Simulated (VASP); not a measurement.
Computed results, one entry a study.

```
A metal, barrier and metal stack: ZrN/WSe2/ZrN
1.0
     3.30000    0.00000    0.00000
    -1.65000    2.85788    0.00000
     0.00000    0.00000   39.54632
Zr N Se W
4 4 4 2
Direct
  0.33333 0.66667 0.19404
  0.00000 0.00000 0.26342
  0.00000 0.00000 0.73625
  0.66667 0.33333 0.80560
  0.66667 0.33333 0.22002
  0.33333 0.66667 0.28245
  0.66667 0.33333 0.71715
  0.33333 0.66667 0.77957
  0.66667 0.33333 0.36653
  0.66667 0.33333 0.45162
  0.33333 0.66667 0.54888
  0.33333 0.66667 0.63396
  0.33333 0.66667 0.40907
  0.00000 0.00000 0.59143
# method: PBE, no spin polarisation; plane waves and PAW (Zr_sv, N, Se, W) (and 1 further level or step)
# program: VASP 6.6.1
# settings of one run: PAW datasets (Zr_sv, N, Se, W), PAW release PBE 64, 9×9×1 k-mesh, ENCUT 400 eV, ISMEAR -1, SIGMA 0.1 eV
# notes: Values taken over the cell’s volume include its vacuum. Spin-orbit coupling is left out, which matters for the heavy elements here. The cell in the plane was kept as given and was not relaxed here.
# work function of the clean slab: 4.63 eV
# work function of the lower face: 4.63 eV
```

Measured cost of this study's runs, whether or not they are used above (VASP, PBE, Zr2WSe2N2, 14 atoms, k-mesh 9×9×1, cutoff 400 eV), all on 4 MPI ranks of Intel Xeon 6975P-C (Granite Rapids), shared host:

| run | wall time |
| --- | --- |
| relaxation of atoms | 87 s |
| SCF and DOS | 74 s |

Unfinished runs aren't counted, among them the first leg of a relaxation that had to be continued: 13 min for Zr2WSe2N2.

[Lines on the potential files, build, host, timing and source positions are cut from VASP's logs without a mark.]

[Logs are printed without paths, hosts, clocks, repeated set-up lines and the standing remarks that a program may print on its own settings, such as how far it seeks lower states.]

[Hosts, paths, dates, database ids (printed as entryN), source tags and the programs' standing remarks are cut or masked in the printed files.]

[Runs that stopped without an error message from VASP are left out.]

[In band tables of VASP the shares of atoms and orbitals are scaled to a sum of 1 inside the atoms' spheres.]
